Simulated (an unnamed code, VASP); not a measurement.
# SnS2: VASP beside the unnamed code

One calculation is typed for both programs; each brings its own data sets. How far apart do they land? The cell is taken from a series of runs on this material, whose earlier steps may have relaxed, scaled, displaced or heated it; both programs get it as it stands.

Program: the unnamed code. Level of theory: plane waves, with VASP 6.6.1 beside it; PBE. Results are calculated unless marked as measured.

## Step 1: The structure

The cell holds 3 atoms: 1 Sn and 2 S. Its edges and angles: a = 3.887 Å, b = 3.749 Å, c = 29.504 Å, α = 90.0°, β = 90.0°, γ = 121.2°. Vacuum lies along c.

## Step 2: VASP: zone-centre phonons, PBE, pair 1

Second derivatives magnify differences that forces hide, and they need a tight electronic threshold.

Lines of VASP's logs that name or quote its potential files are left out.

Contents of INCAR:

```
SYSTEM = SnS2
PREC = Accurate
ENCUT = 500
EDIFF = 1E-08
NELM = 120
ISMEAR = 0
SIGMA = 0.01
LREAL = .FALSE.
ALGO = Normal
GGA = PE
NBANDS = 19
LORBIT = 11
LWAVE = .FALSE.
LCHARG = .FALSE.
ISIF = 2
LDIPOL = .TRUE.
IDIPOL = 3
DIPOL = 0.5 0.5 0.339
LVHAR = .TRUE.
IBRION = 8
LASPH = .TRUE.
GGA_COMPAT = .FALSE.
EFERMI = MIDGAP
NELMDL = -8
KPAR = 2
```

Contents of POSCAR:

```
SnS2
1.0
    3.8865495146      0.0000000000      0.0000000000
   -1.9432747573      3.2055720120      0.0000000000
    0.0000000000      0.0000000000     29.5040000000
Sn S
1 2
Direct
    0.0000000000      0.0000000000      0.3389370933
    0.3325414532      0.6650829064      0.3879704662
    0.6674585468      0.3349170936      0.2899037204
```

Contents of KPOINTS:

```
Automatic mesh
0
Gamma
9 9 1
0 0 0
```

The projector-augmented-wave data sets are Sn_d and S (PBE family, release 64).

The run is started by

```
$ mpirun -np 2 vasp_std
```

Numbers of over 12 decimals in the logs are rounded to 6 here.

What it wrote:

```text
[banner, memory and clock lines left out]
running    2 mpi-ranks, on    1 nodes
 distrk:  each k-point on    1 cores,    2 groups
 distr:  one band on    1 cores,    1 groups

 POSCAR found type information on POSCAR SnS
 POSCAR found :  2 types and       3 ions
 LDA part: xc-table for (Slater+PW92), standard interpolation
 POSCAR, INCAR and KPOINTS ok, starting setup
 FFT: planning ... GRIDC
 FFT: planning ... GRID_SOFT
 FFT: planning ... GRID
 WAVECAR not read
 entering main loop
       N       E                     dE             d eps       ncg     rms          rms(c)
DAV:   1     0.178758791782E+03    0.17876E+03   -0.10403E+04  1150   0.998E+02
DAV:   2     0.101965203004E+02   -0.16856E+03   -0.16474E+03  1258   0.218E+02
DAV:   3    -0.128968171901E+02   -0.23093E+02   -0.23013E+02  1172   0.914E+01
DAV:   4    -0.136919385509E+02   -0.79512E+00   -0.79401E+00  1429   0.203E+01
DAV:   5    -0.137029847570E+02   -0.11046E-01   -0.11045E-01  1446   0.243E+00
DAV:   6    -0.137032267655E+02   -0.24201E-03   -0.24201E-03  1407   0.280E-01
DAV:   7    -0.137032395561E+02   -0.12791E-04   -0.12791E-04  1495   0.499E-02
DAV:   8    -0.137032396656E+02   -0.10942E-06   -0.10943E-06  1413   0.553E-03    0.765E+00
DAV:   9    -0.131770262067E+02    0.52621E+00   -0.12195E+00  1452   0.112E+01    0.568E+00
DAV:  10    -0.131657020995E+02    0.11324E-01   -0.43243E-01  1191   0.422E+00    0.979E-01
DAV:  11    -0.131551818264E+02    0.10520E-01   -0.68347E-02  1347   0.249E+00    0.629E-01
DAV:  12    -0.131558618950E+02   -0.68007E-03   -0.46356E-03  1049   0.460E-01    0.131E-01
DAV:  13    -0.131558908376E+02   -0.28943E-04   -0.53266E-04  1368   0.219E-01    0.891E-02
DAV:  14    -0.131559934928E+02   -0.10266E-03   -0.12654E-04  1081   0.717E-02    0.207E-02
[...]
DAV:  22    -0.131560713125E+02   -0.58922E-06   -0.83081E-09  1163   0.497E-04    0.590E-04
DAV:  23    -0.131560719363E+02   -0.62383E-06   -0.36128E-09  1036   0.268E-04    0.151E-04
DAV:  24    -0.131560724508E+02   -0.51453E-06   -0.29914E-09   987   0.194E-04    0.244E-04
DAV:  25    -0.131560727703E+02   -0.31946E-06   -0.31788E-09  1007   0.174E-04    0.736E-05
DAV:  26    -0.131560728469E+02   -0.76562E-07   -0.48912E-11  1060   0.775E-05    0.694E-05
DAV:  27    -0.131560728782E+02   -0.31353E-07    0.20001E-10   953   0.445E-05    0.314E-05
DAV:  28    -0.131560728934E+02   -0.15219E-07    0.21655E-10   927   0.351E-05    0.173E-05
DAV:  29    -0.131560728984E+02   -0.49895E-08    0.27528E-10   892   0.227E-05
   1 F= -.13156073E+02 E0= -.13156073E+02  d E =0.000000E+00
 Linear response reoptimize wavefunctions to high precision
DAV:   1    -0.131560729017E+02   -0.32769E-08    0.27905E-10  1015   0.155E-05
DAV:   2    -0.131560729017E+02   -0.90949E-11    0.29436E-10   769   0.485E-06
 Linear response DOF=           6
 Linear response progress:
  Degree of freedom:   1/  6
       N       E                     dE             d eps       ncg     rms          rms(c)
RMM:   1    -0.208229639719E+00   -0.20823E+00    0.81573E-01  1133   0.135E+01
RMM:   2    -0.213505153268E+00   -0.52755E-02   -0.14971E-02  1722   0.933E-01    0.101E-01
RMM:   3    -0.213316644186E+00    0.18851E-03   -0.13474E-03  1857   0.254E-01    0.565E-02
RMM:   4    -0.212963939872E+00    0.35270E-03   -0.14657E-04  1874   0.879E-02    0.227E-02
RMM:   5    -0.212838432533E+00    0.12551E-03   -0.25221E-05  1867   0.358E-02    0.676E-03
RMM:   6    -0.212843382713E+00   -0.49502E-05   -0.36257E-06  2075   0.138E-02    0.247E-03
RMM:   7    -0.212852362574E+00   -0.89799E-05   -0.82422E-07  2034   0.511E-03    0.533E-04
RMM:   8    -0.212856054000E+00   -0.36914E-05    0.20655E-08  2100   0.215E-03    0.938E-05
RMM:   9    -0.212857066725E+00   -0.10127E-05   -0.64400E-08  2076   0.876E-04    0.102E-04
RMM:  10    -0.212856780470E+00    0.28626E-06   -0.36218E-09  2135   0.382E-04    0.403E-05
RMM:  11    -0.212856930686E+00   -0.15022E-06    0.45880E-08  2094   0.179E-04    0.143E-05
RMM:  12    -0.212856851123E+00    0.79563E-07    0.13835E-08  2048   0.926E-05    0.153E-05
RMM:  13    -0.212856799362E+00    0.51762E-07    0.14205E-08  2081   0.509E-05    0.452E-06
RMM:  14    -0.212856793936E+00    0.54260E-08    0.87226E-09  2159   0.298E-05    0.437E-06
 first order change of Fermi-energy   0.46846E-04
 force on displaced ion       1 direction 1 :  -3.995   0.000   0.000
 Linear response progress:
  Degree of freedom:   2/  6
       N       E                     dE             d eps       ncg     rms          rms(c)
RMM:   1    -0.207822087520E+00   -0.20782E+00    0.83134E-01  1138   0.137E+01
RMM:   2    -0.213022384136E+00   -0.52003E-02   -0.15465E-02  1706   0.955E-01    0.106E-01
RMM:   3    -0.212848038795E+00    0.17435E-03   -0.14071E-03  1876   0.259E-01    0.609E-02
RMM:   4    -0.212493466229E+00    0.35457E-03   -0.15043E-04  1892   0.904E-02    0.233E-02
RMM:   5    -0.212388758690E+00    0.10471E-03   -0.26789E-05  1972   0.359E-02    0.906E-03
RMM:   6    -0.212379316561E+00    0.94421E-05   -0.36327E-06  2040   0.144E-02    0.373E-03
RMM:   7    -0.212389232817E+00   -0.99163E-05   -0.60328E-07  2055   0.556E-03    0.619E-04
RMM:   8    -0.212392850205E+00   -0.36174E-05   -0.83751E-08  2114   0.223E-03    0.255E-04
RMM:   9    -0.212394328285E+00   -0.14781E-05   -0.45481E-08  2070   0.982E-04    0.169E-04
[...]
RMM:   7    -0.227415007455E+00    0.20152E-03   -0.25633E-04  1931   0.674E-02    0.755E-03
RMM:   8    -0.227447701888E+00   -0.32694E-04   -0.30525E-05  2071   0.212E-02    0.101E-02
RMM:   9    -0.227496708182E+00   -0.49006E-04   -0.74763E-06  1920   0.107E-02    0.297E-03
RMM:  10    -0.227522307030E+00   -0.25599E-04   -0.10282E-05  1896   0.700E-03    0.918E-04
RMM:  11    -0.227536238370E+00   -0.13931E-04   -0.44696E-06  2000   0.439E-03    0.103E-03
RMM:  12    -0.227539911445E+00   -0.36731E-05   -0.41792E-06  1962   0.291E-03    0.502E-04
RMM:  13    -0.227538717212E+00    0.11942E-05   -0.27487E-06  1938   0.142E-03    0.317E-04
RMM:  14    -0.227536896116E+00    0.18211E-05   -0.10073E-06  2027   0.838E-04    0.994E-05
RMM:  15    -0.227534093028E+00    0.28031E-05    0.18221E-07  1937   0.565E-04    0.699E-05
RMM:  16    -0.227532545238E+00    0.15478E-05   -0.35989E-08  2037   0.281E-04    0.394E-05
RMM:  17    -0.227530979501E+00    0.15657E-05   -0.19843E-07  1937   0.177E-04    0.453E-05
RMM:  18    -0.227530611049E+00    0.36845E-06    0.32751E-09  2036   0.849E-05    0.899E-06
RMM:  19    -0.227530500009E+00    0.11104E-06   -0.28392E-08  1966   0.519E-05    0.139E-05
RMM:  20    -0.227530479075E+00    0.20934E-07   -0.35911E-08  1926   0.336E-05    0.573E-06
RMM:  21    -0.227530487562E+00   -0.84867E-08   -0.12836E-08  2032   0.202E-05    0.979E-07
 first order change of Fermi-energy   0.16128E+00
 force on displaced ion       1 direction 3 :  -0.000  -1.348  -9.924
 Linear response progress:
  Degree of freedom:   4/  6
       N       E                     dE             d eps       ncg     rms          rms(c)
RMM:   1    -0.103051658785E+00   -0.10305E+00    0.16402E-02  3625   0.181E+00
RMM:   2    -0.102083304652E+00    0.96835E-03   -0.33188E-03  2808   0.362E-01    0.123E-01
RMM:   3    -0.102409883439E+00   -0.32658E-03   -0.30386E-04  3001   0.112E-01    0.568E-02
RMM:   4    -0.102756294634E+00   -0.34641E-03   -0.89632E-05  3067   0.552E-02    0.143E-02
RMM:   5    -0.102816276582E+00   -0.59982E-04   -0.89491E-06  3250   0.188E-02    0.702E-03
RMM:   6    -0.102799405871E+00    0.16871E-04   -0.10334E-06  3160   0.572E-03    0.334E-03
RMM:   7    -0.102813722036E+00   -0.14316E-04   -0.26113E-07  3134   0.261E-03    0.479E-04
RMM:   8    -0.102811561028E+00    0.21610E-05   -0.16028E-08  3361   0.789E-04    0.201E-04
RMM:   9    -0.102810986727E+00    0.57430E-06    0.13426E-08  3246   0.266E-04    0.372E-05
RMM:  10    -0.102811477411E+00   -0.49068E-06    0.35029E-09  3421   0.107E-04    0.256E-05
RMM:  11    -0.102811523878E+00   -0.46467E-07    0.58492E-07  3468   0.454E-05    0.130E-05
RMM:  12    -0.102811495382E+00    0.28497E-07    0.10436E-07  3487   0.243E-05    0.287E-06
RMM:  13    -0.102811497638E+00   -0.22560E-08   -0.72297E-08  3205   0.164E-05    0.126E-06
 first order change of Fermi-energy  -0.61742E-04
 force on displaced ion       2 direction 1 :  -2.925  -0.004   0.000
 Linear response progress:
  Degree of freedom:   5/  6
       N       E                     dE             d eps       ncg     rms          rms(c)
RMM:   1    -0.102088318311E+00   -0.10209E+00    0.15581E-02  2210   0.186E+00
RMM:   2    -0.101149527612E+00    0.93879E-03   -0.32938E-03  1727   0.371E-01    0.126E-01
RMM:   3    -0.101523515970E+00   -0.37399E-03   -0.31571E-04  1823   0.116E-01    0.589E-02
RMM:   4    -0.101893565333E+00   -0.37005E-03   -0.93106E-05  1878   0.567E-02    0.141E-02
RMM:   5    -0.101949027531E+00   -0.55462E-04   -0.88835E-06  1981   0.184E-02    0.692E-03
RMM:   6    -0.101932392712E+00    0.16635E-04   -0.95643E-07  1944   0.568E-03    0.332E-03
RMM:   7    -0.101941865626E+00   -0.94729E-05   -0.14457E-07  1926   0.219E-03    0.112E-03
RMM:   8    -0.101944948503E+00   -0.30829E-05   -0.19403E-08  1970   0.857E-04    0.211E-04
RMM:   9    -0.101944504866E+00    0.44364E-06    0.47571E-08  2060   0.256E-04    0.101E-04
RMM:  10    -0.101944620083E+00   -0.11522E-06   -0.66527E-08  1992   0.135E-04    0.197E-05
RMM:  11    -0.101944762495E+00   -0.14241E-06    0.22249E-08  2141   0.608E-05    0.188E-05
RMM:  12    -0.101944736985E+00    0.25509E-07    0.32011E-07  1988   0.603E-05    0.741E-06
RMM:  13    -0.101944762540E+00   -0.25555E-07    0.37158E-07  2125   0.322E-05    0.723E-06
RMM:  14    -0.101944772235E+00   -0.96943E-08    0.50784E-08  1990   0.420E-05    0.525E-06
 first order change of Fermi-energy  -0.37135E+00
 force on displaced ion       2 direction 2 :   0.000  -3.625  -0.503
 Linear response progress:
  Degree of freedom:   6/  6
       N       E                     dE             d eps       ncg     rms          rms(c)
RMM:   1    -0.157773512029E+00   -0.15777E+00   -0.10852E-01  2279   0.205E+00
RMM:   2    -0.131421101549E+00    0.26352E-01   -0.11250E-02  1940   0.590E-01    0.216E-01
RMM:   3    -0.130107138161E+00    0.13140E-02   -0.26965E-03  1783   0.220E-01    0.106E-01
RMM:   4    -0.129979278393E+00    0.12786E-03   -0.35321E-04  1834   0.996E-02    0.423E-02
RMM:   5    -0.130093762584E+00   -0.11448E-03   -0.59602E-05  1995   0.390E-02    0.246E-02
RMM:   6    -0.130269948308E+00   -0.17619E-03   -0.18645E-05  1921   0.205E-02    0.521E-03
RMM:   7    -0.130323981370E+00   -0.54033E-04   -0.24983E-06  2012   0.689E-03    0.323E-03
RMM:   8    -0.130385938403E+00   -0.61957E-04   -0.18449E-06  1811   0.489E-03    0.156E-03
RMM:   9    -0.130412489069E+00   -0.26551E-04   -0.56450E-07  1934   0.246E-03    0.947E-04
RMM:  10    -0.130449643129E+00   -0.37154E-04   -0.18238E-06  1886   0.316E-03    0.752E-04
RMM:  11    -0.130448987341E+00    0.65579E-06   -0.16514E-06  2058   0.754E-04    0.323E-04
RMM:  12    -0.130454217055E+00   -0.52297E-05   -0.10804E-06  1928   0.119E-03    0.156E-04
RMM:  13    -0.130453813927E+00    0.40313E-06   -0.11021E-08  2011   0.519E-04    0.866E-05
RMM:  14    -0.130452691124E+00    0.11228E-05   -0.72999E-09  1940   0.515E-04    0.856E-05
RMM:  15    -0.130451879029E+00    0.81209E-06    0.85528E-07  2083   0.181E-04    0.366E-05
RMM:  16    -0.130450680065E+00    0.11990E-05   -0.25768E-07  1887   0.144E-04    0.341E-05
RMM:  17    -0.130450321476E+00    0.35859E-06   -0.25401E-07  1963   0.757E-05    0.193E-05
RMM:  18    -0.130450153281E+00    0.16820E-06   -0.20454E-08  1878   0.553E-05    0.512E-06
RMM:  19    -0.130450148569E+00    0.47122E-08   -0.58858E-09  2025   0.326E-05    0.322E-06
 first order change of Fermi-energy  -0.82321E-01
 force on displaced ion       2 direction 3 :   0.000  -0.502 -10.122
 Linear response finished
```

From OUTCAR (step 2):

```text
ion  position               nearest neighbor table
   1  0.000  0.000  0.339-   3 2.58   2 2.58   3 2.65   3 2.65   2 2.65   2 2.65
   2  0.333  0.665  0.388-   1 2.58   1 2.65   1 2.65
   3  0.667  0.335  0.290-   1 2.58   1 2.65   1 2.65

  LATTYP: Found a base centered orthorhombic cell.
 ALAT       =     3.8865495146
 B/A-ratio  =     1.6495721976
 C/A-ratio  =     7.5913094351

 Subroutine GETGRP returns: Found  4 space group operations
 (whereof  2 operations were pure point group operations)

The static configuration has the point symmetry C_1h.
 The point group associated with its full space group is C_2h.

 Found     25 irreducible k-points:

   k-points           NKPTS =     25   k-points in BZ     NKDIM =     25   number of bands    NBANDS=     19

   dimension x,y,z NGX =    28 NGY =   28 NGZ =  216
   dimension x,y,z NGXF=    56 NGYF=   56 NGZF=  432

   ENCUT  =  500.0 eV  36.75 Ry    6.06 a.u.   7.09  6.83 53.79*2*pi/ulx,y,z

   NELECT =      26.0000    total number of electrons

 k-points in reciprocal lattice and weights: Automatic mesh
   0.00000000  0.00000000  0.00000000       0.012
   0.11111111 -0.00000000  0.00000000       0.049
   0.22222222 -0.00000000  0.00000000       0.049
   0.33333333  0.00000000  0.00000000       0.049
   0.44444444 -0.00000000  0.00000000       0.049
   0.00000000  0.11111111  0.00000000       0.025
   0.11111111  0.11111111  0.00000000       0.049
   0.22222222  0.11111111  0.00000000       0.049
   0.33333333  0.11111111  0.00000000       0.049
[...]
0.00000000  0.44444444  0.00000000       0.025
   0.11111111  0.44444444  0.00000000       0.025

 dipolmoment           0.000000      0.000000      0.000001 electrons x Angstroem

 average (electrostatic) potential at core
       1-111.1225       2 -94.9736       3 -94.9736

  Total       -2.2290671     -0.6814897     -0.0356751      0.0000000     -0.0089391      0.0000000
  in kB       -9.7159010     -2.9704294     -0.1554981      0.0000000     -0.0389633      0.0000000
  external PRESSURE =      -4.2806095 kB  Pullay stress =       0.0000000 kB

  energy-cutoff  :      500.00
  volume of cell :      367.58
      direct lattice vectors                 reciprocal lattice vectors
     3.886549515  0.000000000  0.000000000     0.257297635  0.155978402  0.000000000
    -1.943274757  3.205572012  0.000000000     0.000000000  0.311956804  0.000000000
     0.000000000  0.000000000 29.504000000     0.000000000  0.000000000  0.033893709

 POSITION                                       TOTAL-FORCE (eV/Angst)
 -----------------------------------------------------------------------------------
      0.00000      0.00000     10.00000         0.000000      0.000000      0.000000
      0.00000      2.13197     11.44668         0.000000     -0.003315     -0.004145
      1.94327      1.07360      8.55332        -0.000000      0.003315      0.004145
 -----------------------------------------------------------------------------------
    total drift:                                0.000000     -0.000000      0.000086

 Eigenvectors and eigenvalues of the dynamical matrix
 ----------------------------------------------------

   1 f  =   10.366988 THz    65.137704 2PiTHz  345.805483 cm-1    42.874396 meV
             X         Y         Z           dx          dy          dz
      0.000000  0.000000 10.000000     0.000000   -0.061692   -0.458071
      0.000000  2.131971 11.446681     0.000000    0.059230    0.624239
      1.943275  1.073601  8.553319    -0.000000    0.059230    0.624239

   2 f  =    8.420041 THz    52.904675 2PiTHz  280.862320 cm-1    34.822474 meV
             X         Y         Z           dx          dy          dz
      0.000000  0.000000 10.000000     0.000000    0.000000   -0.000000
      0.000000  2.131971 11.446681     0.000000    0.050386    0.705309
      1.943275  1.073601  8.553319    -0.000000   -0.050386   -0.705309

   3 f  =    5.900956 THz    37.076798 2PiTHz  196.834693 cm-1    24.404381 meV
             X         Y         Z           dx          dy          dz
      0.000000  0.000000 10.000000     0.000000    0.589031   -0.017333
      0.000000  2.131971 11.446681     0.000000   -0.566149    0.076465
      1.943275  1.073601  8.553319    -0.000000   -0.566149    0.076465

   4 f  =    5.655061 THz    35.531796 2PiTHz  188.632528 cm-1    23.387442 meV
             X         Y         Z           dx          dy          dz
      0.000000  0.000000 10.000000    -0.000000    0.000000   -0.000000
      0.000000  2.131971 11.446681    -0.000000   -0.705309    0.050386
      1.943275  1.073601  8.553319     0.000000    0.705309   -0.050386

   5 f  =    5.417134 THz    34.036859 2PiTHz  180.696151 cm-1    22.403457 meV
             X         Y         Z           dx          dy          dz
      0.000000  0.000000 10.000000     0.000000    0.000000   -0.000000
      0.000000  2.131971 11.446681    -0.707107    0.000000    0.000000
      1.943275  1.073601  8.553319     0.707107   -0.000000    0.000000

   6 f  =    4.843730 THz    30.434050 2PiTHz  161.569427 cm-1    20.032047 meV
             X         Y         Z           dx          dy          dz
      0.000000  0.000000 10.000000     0.592068   -0.000000    0.000000
      0.000000  2.131971 11.446681    -0.569849   -0.000000   -0.000000
      1.943275  1.073601  8.553319    -0.569849    0.000000    0.000000

   7 f/i=    0.001049 THz     0.006590 2PiTHz    0.034986 cm-1     0.004338 meV
             X         Y         Z           dx          dy          dz
      0.000000  0.000000 10.000000     0.805888    0.000000    0.000000
      0.000000  2.131971 11.446681     0.418655    0.000000    0.000000
      1.943275  1.073601  8.553319     0.418655    0.000000    0.000000

   8 f/i=    0.002716 THz     0.017065 2PiTHz    0.090598 cm-1     0.011233 meV
             X         Y         Z           dx          dy          dz
      0.000000  0.000000 10.000000     0.000000   -0.805490   -0.000263
      0.000000  2.131971 11.446681     0.000000   -0.419038   -0.000139
      1.943275  1.073601  8.553319     0.000000   -0.419038   -0.000139

   9 f/i=    1.642604 THz    10.320788 2PiTHz   54.791387 cm-1     6.793263 meV
             X         Y         Z           dx          dy          dz
      0.000000  0.000000 10.000000     0.000000   -0.020547    0.888747
      0.000000  2.131971 11.446681     0.000000    0.019362    0.323232
      1.943275  1.073601  8.553319     0.000000    0.019362    0.323232

 ELASTIC MODULI CONTR FROM IONIC RELAXATION (kBar)
 Direction    XX          YY          ZZ          XY          YZ          ZX
 --------------------------------------------------------------------------------
 XX         -59.2670    -58.2340   -109.0698     -0.0000    -14.1463     -0.0000
 YY         -58.2340    -58.2522   -109.9488     -0.0000     -6.6324     -0.0000
 ZZ        -109.0698   -109.9488   -208.2027     -0.0000     -6.4789     -0.0000
 XY          -0.0000     -0.0000     -0.0000     -4.6673      0.0000    -18.9794
 YZ         -14.1463     -6.6324     -6.4789      0.0000    -54.4953      0.0000
 ZX          -0.0000     -0.0000     -0.0000    -18.9794      0.0000    -77.1782
 --------------------------------------------------------------------------------

 vacuum level on the upper side and lower side of the slab         2.105         2.105
```

The gap is read on the k-mesh alone, so it is an upper bound where the band edges lie off the mesh. Energies printed during the response cycles are not total energies of the cell.

## A fault in the set-up: the dipole correction in a response run

The input of VASP's phonon run in step 2 combines linear response (IBRION = 8) with the dipole correction (LDIPOL). VASP doesn't warn of that, but in this version the combination can spoil the modes that move atoms along the normal. The modes show it: a free slab can be moved in any direction at no cost, so three of them must be zero, yet only two lie within 10 cm⁻¹ of zero.

The rerun leaves the dipole correction out. Changes to INCAR:

```diff
-LDIPOL = .TRUE.
-IDIPOL = 3
-DIPOL = 0.5 0.5 0.339
-LVHAR = .TRUE.
-KPAR = 2
+KPAR = 8
```

KPAR shares the k points among the ranks. The runs side by side:

| run | LDIPOL |
| --- | --- |
| first run | on |
| rerun | off |
| finite displacements | on |

The modes in cm⁻¹, with imaginary ones negative and each column sorted, so that a row need not be the same vibration throughout:

| no. | first run | rerun | finite displacements |
| --- | --- | --- | --- |
| 1 | -54.8 | -0.1 | -0.1 |
| 2 | -0.1 | -0.1 | -0.1 |
| 3 | 0.0 | 0.0 | 0.0 |
| 4 | 161.6 | 161.6 | 161.5 |
| 5 | 180.7 | 180.7 | 180.5 |
| 6 | 188.6 | 188.6 | 188.5 |
| 7 | 196.8 | 196.2 | 196.3 |
| 8 | 280.9 | 280.6 | 280.5 |
| 9 | 345.8 | 328.1 | 328.7 |

Finite displacements (IBRION = 6) are an independent check, and do work with the dipole correction. Row by row, the rerun and that check differ by at most 0.7 cm⁻¹. Differences are taken before rounding. The first run was on 2 MPI ranks of Intel Xeon at 2.80GHz (Skylake/Cascade Lake), shared host. The new runs used another build of VASP 6.6.1, on 8 MPI ranks of AMD EPYC (Zen 3) in a virtual machine, shared host.

Row by row, the first run and the rerun differ most at no. 1 (-54.8 against -0.1 cm⁻¹) and no. 9 (345.8 against 328.1 cm⁻¹). These values supersede the first ones. Other numbers and conclusions above still rest on the first settings, and may be off too.

(Part 1 of 3 ends here.)

[Lines on the potential files, build, host, timing and source positions are cut from VASP's logs without a mark.]

[Logs are printed without paths, hosts, clocks, repeated set-up lines and the standing remarks that a program may print on its own settings, such as how far it seeks lower states.]

[Hosts, paths, dates, database ids (printed as entryN), source tags and the programs' standing remarks are cut or masked in the printed files.]

[VASP runs that did not converge can be left out without a line of their own.]
